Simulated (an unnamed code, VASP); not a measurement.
# Ir: VASP beside the unnamed code

File INCAR:

```
SYSTEM = Ir
PREC     = Accurate       ! precision mode
ENCUT    = 600            ! plane-wave cutoff, eV
EDIFF    = 1E-6           ! SCF threshold, eV
ISMEAR   = 0              ! smearing method
SIGMA    = 0.1            ! smearing width, eV
LREAL    = .False.        ! projectors in reciprocal space
LASPH    = .True.         ! aspherical terms in the spheres
NELM     = 100            ! most SCF steps
ALGO     = Normal         ! electronic algorithm
ISIF     = 3              ! what is computed and relaxed
LWAVE    = .False.        ! write WAVECAR
LCHARG   = .False.        ! write CHGCAR
GGA      = PS             ! functional
IBRION   = 2              ! ionic algorithm
NSW      = 80             ! ionic steps
EDIFFG   = -0.05          ! ionic threshold
```

File KPOINTS:

```
regular mesh
0
Gamma
  12 12 4
  0 0 0
```

Contents of POSCAR:

```
Ir
1.0
    2.6484619994      0.0000000000      0.0000000000
   -1.3242309997      2.2936353724      0.0000000000
    0.0000000000      0.0000000000      8.5917576139
Ir
4
Direct
    0.0000000000      0.0000000000      0.0000000000
    0.3333333333      0.6666666667      0.2500000000
    0.0000000000      0.0000000000      0.5000000000
    0.6666666667      0.3333333333      0.7500000000
```

Input for the unnamed code:

```yaml
crystal:
  lattice:
    - [2.6484619994, 0.0, 0.0]
    - [-1.3242309997, 2.2936353724, 0.0]
    - [0.0, 0.0, 8.5917576139]
  atoms:
    - { symbol: Ir, position: [0.0, 0.0, 0.0] }
    - { symbol: Ir, position: [0.3333333333, 0.6666666667, 0.25] }
    - { symbol: Ir, position: [0.0, 0.0, 0.5] }
    - { symbol: Ir, position: [0.6666666667, 0.3333333333, 0.75] }
basis:
  ecutwfc: 420
kpoints:
  mp_grid: { grid: [12, 12, 4] }
hamiltonian:
  xc: pbesol
scf:
  occupations: { method: gaussian, width: 0.1 }
output:
  forces: true
  stress: true
  eigenvalues: true
relax:
  adjacent_minimum: "off"
  f_tol: 0.05
  max_steps: 60
  cell: { stress_tol: 0.5 }
```

Alike in both runs: task relaxation of cell and atoms; functional PBEsol; k mesh 12 × 12 × 4; occupations gaussian, width 0.1 eV; no spin polarisation.

|  | VASP | unnamed code |
| --- | --- | --- |
| version | VASP 6.6.1 | unnamed code |
| potentials or method | VASP PAW PBE potentials, release 64 (Ir), cutoff 600 eV | scalar-relativistic, plane waves, PAW |
| valence electrons in the cell | 36 | 68 |

|  | VASP | unnamed code | unnamed code less VASP |
| --- | --- | --- | --- |
| gap on the k mesh at the Fermi level, each at its own relaxed structure (eV) | none | none | - |
| relaxed volume (Å³/atom) | 14.11 | 14.06 | -0.047 |
| relaxed cell length with the largest relative difference (Å) | 2.713 | 2.710 | -0.0031 |

VASP's potentials were made for PBE, not for PBEsol. A gap of «none» marks a metal or a gap that the smearing closes. VASP's potentials hold 36 valence electrons a cell and the unnamed code's 68, so a difference there can come from the potentials and not from the codes.

Neither program's run includes spin-orbit coupling. Noted on VASP's run: too few bands were computed for a metal, which may touch its energy and stress.

Time and hardware:

|  | VASP | unnamed code |
| --- | --- | --- |
| wall time | not given | 33 s |
| run on | 1 core | 1 thread |
| processor | Intel Xeon 6975P-C (Granite Rapids) | Arm Neoverse V1 |
| launch command | `mpirun -np 1 vasp_std > vasp.out` | `dft run input.yaml --threads 1 --pin off --max-ram 2560MiB --backend cpu --events-out ev --progress --plain --runs-dir out` |

Each time is that of a single run on a shared host, so it is rough. The unnamed code's time covers its whole relaxation, of 5 steps. The unnamed code was a development build.

A closer look at the VASP input:

There is a warning in the output of the VASP run above:

```
Your highest band is occupied at some k-points! Unless you are
performing a calculation for an insulator or semiconductor, without
unoccupied bands, you have included TOO FEW BANDS!! Please increase
the parameter NBANDS in file INCAR to ensure that the highest band
is unoccupied at all k-points. It is always recommended to include
a few unoccupied bands to accelerate the convergence of
molecular-dynamics runs (even for insulators or semiconductors),
since the presence of unoccupied bands improves wavefunction
prediction and helps to suppress 'band-crossings'.
```

With 22 bands the highest one wasn't always empty. A run without an empty band can't tell whether further states should be occupied, and if they should, its results are off.

The run was repeated with this line in the INCAR, and nothing else changed:

```
NBANDS = 31
```

The warning no longer appears.

|  | first run | second run |
| --- | --- | --- |
| relaxed volume per atom (Å³) | 14.11 | 14.11 |
| relaxed length of the first cell vector (Å) | 2.713 | 2.713 |

Here the values hardly move, which could only be known by checking.

Both runs used VASP 6.6.1, the later one in a build with local bug fixes.
